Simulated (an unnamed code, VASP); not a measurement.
# BP in two plane-wave programs

Aim: how closely do two programs agree when they are given the same cell, functional and k mesh? The cell is taken from a series of runs on this material, whose earlier steps may have relaxed, scaled, displaced or heated it; both programs get it as it stands.

Method: plane waves, with VASP 6.6.1 beside it; dielectric response at r2SCAN, in the unnamed code.

**1. The starting structure**

It takes space group F-43m (No. 216, cubic). The conventional cell has a = 4.538 Å, b = 4.538 Å, c = 4.538 Å, α = 90.00°, β = 90.00°, γ = 90.00°. Nearest to P lie 4 B at 1.97 Å. Nearest to B lie 4 P at 1.97 Å. Farther neighbours are not listed.

As a file:

```cif
data_structure
_symmetry_space_group_name_H-M 'F-43m'
_symmetry_Int_Tables_number 216
_cell_length_a 4.5380
_cell_length_b 4.5380
_cell_length_c 4.5380
_cell_angle_alpha 90.000
_cell_angle_beta 90.000
_cell_angle_gamma 90.000
_cell_volume 93.45
loop_
_atom_site_label
_atom_site_type_symbol
_atom_site_symmetry_multiplicity
_atom_site_Wyckoff_symbol
_atom_site_fract_x
_atom_site_fract_y
_atom_site_fract_z
_atom_site_occupancy
P1 P 4 c 0.25000 0.25000 0.25000 1
B1 B 4 a 0.00000 0.00000 0.00000 1
```

**2. VASP: dielectric response, r2SCAN**

The response to a field tests empty states and converges slowly with the mesh.

Lines of VASP's logs that name or quote its potential files are left out.

Contents of INCAR:

```
SYSTEM = BP
PREC = Accurate
ENCUT = 460
EDIFF = 1E-08
NELM = 120
ISMEAR = 0
SIGMA = 0.01
LREAL = .FALSE.
ALGO = Normal
METAGGA = R2SCAN
LASPH = .TRUE.
NBANDS = 10
LORBIT = 11
LWAVE = .FALSE.
LCHARG = .FALSE.
ISIF = 2
LCALCEPS = .TRUE.
LPEAD = .TRUE.
GGA_COMPAT = .FALSE.
EFERMI = MIDGAP
LMIXTAU = .TRUE.
KPAR = 2
```

Contents of POSCAR:

```
BP
1.0
    0.0000000000      2.2690000000      2.2690000000
    2.2690000000      0.0000000000      2.2690000000
    2.2690000000      2.2690000000      0.0000000000
P B
1 1
Direct
    0.7500000000      0.7500000000      0.7500000000
    0.0000000000      0.0000000000      0.0000000000
```

Contents of KPOINTS:

```
Automatic mesh
0
Gamma
8 8 8
0 0 0
```

Potentials, in the order of the species: P and B (PBE family, release 64).

On the command line:

```sh
> mpirun -np 2 vasp_std
```

Numbers of over 12 decimals in the logs are rounded to 6 here.

The program printed:

```text
[banner, memory and clock lines left out]
running    2 mpi-ranks, on    1 nodes
 distrk:  each k-point on    1 cores,    2 groups
 distr:  one band on    1 cores,    1 groups

 POSCAR found type information on POSCAR P B
 POSCAR found :  2 types and       2 ions
|                                                                             |
|               ----> ADVICE to this user running VASP <----                  |
|                                                                             |
|     You enforced a specific xc type in the INCAR file but a different       |
|     [... a line on the potential file left out ...]
|     I HOPE YOU KNOW WHAT YOU ARE DOING!                                     |
|                                                                             |

 LDA part: xc-table for (None), standard interpolation
 POSCAR, INCAR and KPOINTS ok, starting setup
 FFT: planning ... GRIDC
 FFT: planning ... GRID_SOFT
 FFT: planning ... GRID
 WAVECAR not read
 entering main loop
       N       E                     dE             d eps       ncg     rms          rms(c)
DAV:   1     0.469436443297E+00    0.46944E+00   -0.37893E+03   580   0.663E+02
DAV:   2    -0.187524556969E+02   -0.19222E+02   -0.18524E+02   852   0.105E+02
DAV:   3    -0.191706608736E+02   -0.41821E+00   -0.41773E+00   706   0.142E+01
DAV:   4    -0.191721724830E+02   -0.15116E-02   -0.15114E-02   748   0.984E-01
DAV:   5    -0.191721779710E+02   -0.54880E-05   -0.54880E-05   682   0.525E-02    0.793E+00
DAV:   6    -0.172784278609E+02    0.18938E+01   -0.11960E+00   698   0.642E+00    0.493E+00
DAV:   7    -0.171668722984E+02    0.11156E+00   -0.39632E-01   602   0.380E+00    0.119E+00
DAV:   8    -0.171708367819E+02   -0.39645E-02   -0.21478E-01   590   0.365E+00    0.538E-01
DAV:   9    -0.172612862892E+02   -0.90450E-01   -0.11745E-02   666   0.859E-01    0.350E-01
DAV:  10    -0.172692037753E+02   -0.79175E-02   -0.67419E-04   656   0.209E-01    0.318E-01
DAV:  11    -0.173056534647E+02   -0.36450E-01   -0.75449E-03   592   0.825E-01    0.978E-02
DAV:  12    -0.173079900304E+02   -0.23366E-02   -0.37454E-03   680   0.522E-01    0.524E-02
DAV:  13    -0.173080480238E+02   -0.57993E-04   -0.88129E-05   646   0.789E-02    0.356E-02
DAV:  14    -0.173080422433E+02    0.57805E-05   -0.17487E-06   730   0.113E-02    0.421E-02
DAV:  15    -0.173082012010E+02   -0.15896E-03   -0.14005E-04   592   0.947E-02    0.541E-03
DAV:  16    -0.173082101452E+02   -0.89442E-05   -0.32165E-06   706   0.167E-02    0.324E-03
DAV:  17    -0.173082094355E+02    0.70976E-06   -0.20618E-07   650   0.438E-03    0.152E-03
DAV:  18    -0.173082111114E+02   -0.16759E-05   -0.23753E-07   610   0.423E-03    0.172E-03
DAV:  19    -0.173082106405E+02    0.47085E-06   -0.41912E-08   604   0.155E-03    0.154E-03
DAV:  20    -0.173082106681E+02   -0.27623E-07   -0.29289E-09   320   0.418E-04    0.782E-04
DAV:  21    -0.173082106947E+02   -0.26572E-07   -0.14595E-09   306   0.393E-04    0.101E-04
DAV:  22    -0.173082107291E+02   -0.34416E-07   -0.24374E-10   306   0.140E-04    0.217E-05
DAV:  23    -0.173082107095E+02    0.19640E-07   -0.98624E-11   308   0.848E-05    0.416E-05
DAV:  24    -0.173082107155E+02   -0.60149E-08   -0.14579E-11   306   0.292E-05
|                                                                             |
|           W    W    AA    RRRRR   N    N  II  N    N   GGGG   !!!           |
|           W    W   A  A   R    R  NN   N  II  NN   N  G    G  !!!           |
|           W    W  A    A  R    R  N N  N  II  N N  N  G       !!!           |
|           W WW W  AAAAAA  RRRRR   N  N N  II  N  N N  G  GGG   !            |
|           WW  WW  A    A  R   R   N   NN  II  N   NN  G    G                |
|           W    W  A    A  R    R  N    N  II  N    N   GGGG   !!!           |
|                                                                             |
|     One or more components of EFIELD_PEAD are too large for comfort. In     |
|     all probability, you are too near to the onset of Zener tunneling.      |
|                                                                             |
|          e |E dot A_1| =  0.00000 > 1/10, E_g/N_1 =  0.01846                |
|          e |E dot A_2| =  0.02269 > 1/10, E_g/N_2 =  0.01846                |
|          e |E dot A_3| =  0.02269 > 1/10, E_g/N_3 =  0.01846                |
|                                                                             |
|     Possible SOLUTIONS:                                                     |
|      ) Choose a smaller electric field.                                     |
|      ) Use a less dense grid of k-points.                                   |
|                                                                             |
[...]
|      ) Choose a smaller electric field.                                     |
|      ) Use a less dense grid of k-points.                                   |
|                                                                             |

       N       E                     dE             d eps       ncg     rms          rms(c)
SDA:   1    -0.173082107377E+02    0.37665E-04   -0.63815E-11  1500   0.160E-10   0.000E+00
DMP:   2    -0.173082107356E+02    0.21137E-08   -0.10014E-12  1500   0.263E-11  -0.624E-11
 final diagonalization occupied
[...]
dp_tot=(  0.654E-05  0.989E-02  0.650E-05 )  diag[e(oo)]=(    ---    8.66300    ---   )
DMP:  12    -0.173082483680E+02   -0.34873E-07   -0.27740E-07  1500   0.376E-07   0.612E-07
 p_tot=( -0.567E+01 -0.566E+01 -0.567E+01 )
dp_tot=(  0.660E-05  0.990E-02  0.656E-05 )  diag[e(oo)]=(    ---    8.66999    ---   )
DMP:  13    -0.173082483899E+02   -0.21860E-07   -0.16246E-07  1500   0.199E-07   0.399E-07
 p_tot=( -0.567E+01 -0.566E+01 -0.567E+01 )
dp_tot=(  0.664E-05  0.989E-02  0.660E-05 )  diag[e(oo)]=(    ---    8.65993    ---   )
DMP:  14    -0.173082484025E+02   -0.12655E-07   -0.86201E-08  1500   0.983E-08   0.226E-07
 p_tot=( -0.567E+01 -0.566E+01 -0.567E+01 )
dp_tot=(  0.666E-05  0.987E-02  0.662E-05 )  diag[e(oo)]=(    ---    8.64583    ---   )
DMP:  15    -0.173082484092E+02   -0.67147E-08   -0.46005E-08  1500   0.533E-08   0.119E-07
 final diagonalization full
 p_tot=( -0.567E+01 -0.566E+01 -0.567E+01 )
dp_tot=(  0.668E-05  0.986E-02  0.664E-05 )  diag[e(oo)]=(    ---    8.63444    ---   )
|                                                                             |
|           W    W    AA    RRRRR   N    N  II  N    N   GGGG   !!!           |
|           W    W   A  A   R    R  NN   N  II  NN   N  G    G  !!!           |
|           W    W  A    A  R    R  N N  N  II  N N  N  G       !!!           |
|           W WW W  AAAAAA  RRRRR   N  N N  II  N  N N  G  GGG   !            |
|           WW  WW  A    A  R   R   N   NN  II  N   NN  G    G                |
|           W    W  A    A  R    R  N    N  II  N    N   GGGG   !!!           |
|                                                                             |
|     One or more components of EFIELD_PEAD are too large for comfort. In     |
|     all probability, you are too near to the onset of Zener tunneling.      |
|                                                                             |
|          e |E dot A_1| =  0.02269 > 1/10, E_g/N_1 =  0.01846                |
|          e |E dot A_2| =  0.02269 > 1/10, E_g/N_2 =  0.01846                |
|          e |E dot A_3| =  0.00000 > 1/10, E_g/N_3 =  0.01846                |
|                                                                             |
|     Possible SOLUTIONS:                                                     |
|      ) Choose a smaller electric field.                                     |
|      ) Use a less dense grid of k-points.                                   |
|                                                                             |

       N       E                     dE             d eps       ncg     rms          rms(c)
SDA:   1    -0.173082107397E+02    0.37663E-04   -0.60964E-11  1500   0.152E-10   0.000E+00
DMP:   2    -0.173082107356E+02    0.41559E-08   -0.85272E-12  1500   0.411E-11  -0.517E-11
 final diagonalization occupied
 p_tot=( -0.567E+01 -0.567E+01 -0.567E+01 )
       N       E                     dE             d eps       ncg     rms          rms(c)
 p_tot=( -0.567E+01 -0.567E+01 -0.567E+01 )
dp_tot=(  0.000E+00  0.000E+00  0.000E+00 )  diag[e(oo)]=(    ---      ---    1.00000 )
SDA:   1    -0.173081992211E+02    0.11519E-04   -0.21981E-04  1500   0.550E-04   0.000E+00
 p_tot=( -0.567E+01 -0.567E+01 -0.567E+01 )
dp_tot=(  0.118E-05  0.118E-05  0.220E-02 )  diag[e(oo)]=(    ---      ---    2.70248 )
DMP:   2    -0.173082176110E+02   -0.18390E-04   -0.18367E-04  1500   0.267E-04   0.370E-04
 p_tot=( -0.567E+01 -0.567E+01 -0.567E+01 )
dp_tot=(  0.263E-05  0.264E-05  0.482E-02 )  diag[e(oo)]=(    ---      ---    4.73311 )
DMP:   3    -0.173082315894E+02   -0.13978E-04   -0.95695E-05  1500   0.115E-04   0.240E-04
 p_tot=( -0.567E+01 -0.567E+01 -0.567E+01 )
dp_tot=(  0.385E-05  0.386E-05  0.688E-02 )  diag[e(oo)]=(    ---      ---    6.32612 )
DMP:   4    -0.173082388885E+02   -0.72991E-05   -0.55209E-05  1500   0.727E-05   0.126E-04
 p_tot=( -0.567E+01 -0.567E+01 -0.567E+01 )
dp_tot=(  0.470E-05  0.471E-05  0.814E-02 )  diag[e(oo)]=(    ---      ---    7.30106 )
DMP:   5    -0.173082433391E+02   -0.44506E-05   -0.34594E-05  1500   0.426E-05   0.845E-05
 p_tot=( -0.567E+01 -0.567E+01 -0.566E+01 )
dp_tot=(  0.524E-05  0.526E-05  0.879E-02 )  diag[e(oo)]=(    ---      ---    7.80972 )
DMP:   6    -0.173082460685E+02   -0.27294E-05   -0.17503E-05  1500   0.178E-05   0.500E-05
 p_tot=( -0.567E+01 -0.567E+01 -0.566E+01 )
dp_tot=(  0.560E-05  0.563E-05  0.914E-02 )  diag[e(oo)]=(    ---      ---    8.07756 )
DMP:   7    -0.173082473739E+02   -0.13054E-05   -0.73250E-06  1500   0.715E-06   0.215E-05
 p_tot=( -0.567E+01 -0.567E+01 -0.566E+01 )
dp_tot=(  0.587E-05  0.590E-05  0.937E-02 )  diag[e(oo)]=(    ---      ---    8.25928 )
DMP:   8    -0.173082479064E+02   -0.53251E-06   -0.32798E-06  1500   0.389E-06   0.830E-06
 p_tot=( -0.567E+01 -0.567E+01 -0.566E+01 )
dp_tot=(  0.610E-05  0.613E-05  0.957E-02 )  diag[e(oo)]=(    ---      ---    8.41311 )
DMP:   9    -0.173082481486E+02   -0.24223E-06   -0.16675E-06  1500   0.214E-06   0.391E-06
 p_tot=( -0.567E+01 -0.567E+01 -0.566E+01 )
dp_tot=(  0.628E-05  0.631E-05  0.973E-02 )  diag[e(oo)]=(    ---      ---    8.53883 )
DMP:  10    -0.173082482714E+02   -0.12272E-06   -0.83785E-07  1500   0.107E-06   0.197E-06
 p_tot=( -0.567E+01 -0.567E+01 -0.566E+01 )
dp_tot=(  0.642E-05  0.645E-05  0.984E-02 )  diag[e(oo)]=(    ---      ---    8.62294 )
DMP:  11    -0.173082483331E+02   -0.61747E-07   -0.45264E-07  1500   0.616E-07   0.993E-07
 p_tot=( -0.567E+01 -0.567E+01 -0.566E+01 )
dp_tot=(  0.651E-05  0.655E-05  0.989E-02 )  diag[e(oo)]=(    ---      ---    8.66301 )
DMP:  12    -0.173082483680E+02   -0.34873E-07   -0.27740E-07  1500   0.376E-07   0.612E-07
 p_tot=( -0.567E+01 -0.567E+01 -0.566E+01 )
dp_tot=(  0.657E-05  0.661E-05  0.990E-02 )  diag[e(oo)]=(    ---      ---    8.66999 )
DMP:  13    -0.173082483899E+02   -0.21893E-07   -0.16246E-07  1500   0.199E-07   0.399E-07
 p_tot=( -0.567E+01 -0.567E+01 -0.566E+01 )
dp_tot=(  0.661E-05  0.664E-05  0.989E-02 )  diag[e(oo)]=(    ---      ---    8.65993 )
DMP:  14    -0.173082484025E+02   -0.12636E-07   -0.86201E-08  1500   0.983E-08   0.226E-07
 p_tot=( -0.567E+01 -0.567E+01 -0.566E+01 )
dp_tot=(  0.663E-05  0.667E-05  0.987E-02 )  diag[e(oo)]=(    ---      ---    8.64583 )
DMP:  15    -0.173082484092E+02   -0.66750E-08   -0.46005E-08  1500   0.533E-08   0.119E-07
 final diagonalization full
 p_tot=( -0.567E+01 -0.567E+01 -0.566E+01 )
dp_tot=(  0.665E-05  0.668E-05  0.986E-02 )  diag[e(oo)]=(    ---      ---    8.63444 )
   1 F= -.17308248E+02 E0= -.17308248E+02  d E =0.000000E+00
```

From OUTCAR (step 2):

```text
ion  position               nearest neighbor table
   1  0.750  0.750  0.750-   2 1.97   2 1.97   2 1.97   2 1.97
   2  0.000  0.000  0.000-   1 1.97   1 1.97   1 1.97   1 1.97

  LATTYP: Found a face centered cubic cell.
 ALAT       =     4.5380000000

 Subroutine GETGRP returns: Found 24 space group operations
 (whereof 24 operations were pure point group operations)

The static configuration has the point symmetry T_d .

 Found     29 irreducible k-points:

   k-points           NKPTS =     29   k-points in BZ     NKDIM =     29   number of bands    NBANDS=     10

   dimension x,y,z NGX =    24 NGY =   24 NGZ =   24
   dimension x,y,z NGXF=    48 NGYF=   48 NGZF=   48

   ENCUT  =  460.0 eV  33.81 Ry    5.81 a.u.   5.61  5.61  5.61*2*pi/ulx,y,z

   NELECT =       8.0000    total number of electrons

 k-points in reciprocal lattice and weights: Automatic mesh
   0.00000000  0.00000000  0.00000000       0.002
   0.12500000  0.00000000  0.00000000       0.016
   0.25000000  0.00000000  0.00000000       0.016
   0.37500000  0.00000000  0.00000000       0.016
   0.50000000  0.00000000  0.00000000       0.008
   0.12500000  0.12500000  0.00000000       0.012
   0.25000000  0.12500000  0.00000000       0.047
   0.37500000  0.12500000  0.00000000       0.047
   0.50000000  0.12500000  0.00000000       0.047
[...]
-0.37500000  0.50000000  0.12500000       0.023
  -0.25000000  0.50000000  0.25000000       0.012

 average (electrostatic) potential at core
       1 -84.3145       2 -26.0725

            Ionic dipole moment: p[ion]=(    -5.67250    -5.67250    -5.67250 ) |e| Angst

 Total electronic dipole moment: p[elc]=(    -0.00114    -0.00114     0.00871 ) |e| Angst

 MACROSCOPIC STATIC DIELECTRIC TENSOR (including local field effects)
 ------------------------------------------------------
           8.634443    -0.000000     0.000000
           0.000000     8.634443     0.000000
          -0.000000    -0.000000     8.634443
 ------------------------------------------------------

 PIEZOELECTRIC TENSOR (including local field effects) (C/m^2)
          XX          YY          ZZ          XY          YZ          ZX
  --------------------------------------------------------------------------------
  x     0.00000     0.00000     0.00000    -0.00000    -0.06359     0.00000
  y    -0.00000     0.00000    -0.00000     0.00000    -0.00000    -0.06359
  z     0.00000     0.00000     0.00000    -0.06359     0.00000     0.00000

 BORN EFFECTIVE CHARGES (including local field effects) (in |e|, cummulative output)
 ---------------------------------------------------------------------------------
 ion    1
    1     0.43944     0.00000    -0.00000
    2    -0.00000     0.43944    -0.00000
    3     0.00000    -0.00000     0.43944
 ion    2
    1    -0.43944     0.00000     0.00000
    2     0.00000    -0.43944     0.00000
    3    -0.00000     0.00000    -0.43944

  Total       -0.0898004     -0.0898004     -0.0898004      0.0000000      0.0000000      0.0000000
  in kB       -6.1582223     -6.1582223     -6.1582223      0.0000000      0.0000000      0.0000000
  external PRESSURE =      -6.1582223 kB  Pullay stress =       0.0000000 kB

  energy-cutoff  :      460.00
  volume of cell :       23.36
      direct lattice vectors                 reciprocal lattice vectors
     0.000000000  2.269000000  2.269000000    -0.220361393  0.220361393  0.220361393
     2.269000000  0.000000000  2.269000000     0.220361393 -0.220361393  0.220361393
     2.269000000  2.269000000  0.000000000     0.220361393  0.220361393 -0.220361393

 POSITION                                       TOTAL-FORCE (eV/Angst)
 -----------------------------------------------------------------------------------
      3.40350      3.40350      3.40350         0.000000      0.000000      0.000000
      0.00000      0.00000      0.00000        -0.000000     -0.000000     -0.000000
 -----------------------------------------------------------------------------------
    total drift:                               -0.000000     -0.000000     -0.000000
```

The log warns that the applied field is near the limit of Zener tunnelling for this mesh, so the response is less certain.

**A check: the field's strength, and how tightly its response was converged**

The log of VASP's dielectric run in step 2 has this warning:

```text
 -----------------------------------------------------------------------------
|                                                                             |
|           W    W    AA    RRRRR   N    N  II  N    N   GGGG   !!!           |
|           W    W   A  A   R    R  NN   N  II  NN   N  G    G  !!!           |
|           W    W  A    A  R    R  N N  N  II  N N  N  G       !!!           |
|           W WW W  AAAAAA  RRRRR   N  N N  II  N  N N  G  GGG   !            |
|           WW  WW  A    A  R   R   N   NN  II  N   NN  G    G                |
|           W    W  A    A  R    R  N    N  II  N    N   GGGG   !!!           |
|                                                                             |
|     One or more components of EFIELD_PEAD are too large for comfort. In     |
|     all probability, you are too near to the onset of Zener tunneling.      |
|                                                                             |
|          e |E dot A_1| =  0.00000 > 1/10, E_g/N_1 =  0.01846                |
|          e |E dot A_2| =  0.02269 > 1/10, E_g/N_2 =  0.01846                |
|          e |E dot A_3| =  0.02269 > 1/10, E_g/N_3 =  0.01846                |
|                                                                             |
|     Possible SOLUTIONS:                                                     |
|      ) Choose a smaller electric field.                                     |
|      ) Use a less dense grid of k-points.                                   |
|                                                                             |
 -----------------------------------------------------------------------------
```

A finite field only has a stable state while its potential drop over the cells that the k mesh samples stays well below the gap. This field is past VASP's margin for that.

The rerun applies a weaker field. A weak field changes the energy so little that EDIFF has to be far tighter too. Changes to INCAR:

```diff
-EDIFF = 1E-08
+EDIFF = 1E-11
-NELM = 120
+NELM = 500
+EFIELD_PEAD = 0.002 0.002 0.002
```

The runs of the test:

| run | field (eV/Å) | ε∞ xx | Born charge xx of the first P (e) | Born charge xx of the first B (e) |
| --- | --- | --- | --- | --- |
| first run | 0.01 | 8.634 | 0.439 | -0.439 |
| tighter thresholds | 0.01 | 8.620 | 0.442 | -0.442 |
| test | 0.004 | 8.619 | 0.442 | -0.442 |
| rerun | 0.002 | 8.618 | 0.442 | -0.442 |

The last two rows agree within 0.001 in ε∞ and 0.001 e, so these results are converged in this setting to about that. The warning on the field is gone from the rerun's log. The first run was on 2 MPI ranks of Intel Xeon Platinum 8259CL at 2.50GHz (Skylake/Cascade Lake), shared host. The new runs used another build of VASP 6.6.1, on 4 MPI ranks of AMD EPYC (Zen 3) in a virtual machine, shared host.

ε∞ xx goes from 8.634 to 8.618 (-0.2 %) and the Born charge xx of the first P goes from 0.439 to 0.442 e (+0.6 %). The second row already has most of that change, so it comes mainly from how the first run was converged. The piezoelectric tensor changes by up to 152.4 % of its largest element. The other numbers above are still those of the first settings.

[end of part 1 of 2]

[Lines on the potential files, build, host, timing and source positions are cut from VASP's logs without a mark.]

[Logs are printed without paths, hosts, clocks, repeated set-up lines and the standing remarks that a program may print on its own settings, such as how far it seeks lower states.]

[Hosts, paths, dates, database ids (printed as entryN), source tags and the programs' standing remarks are cut or masked in the printed files.]
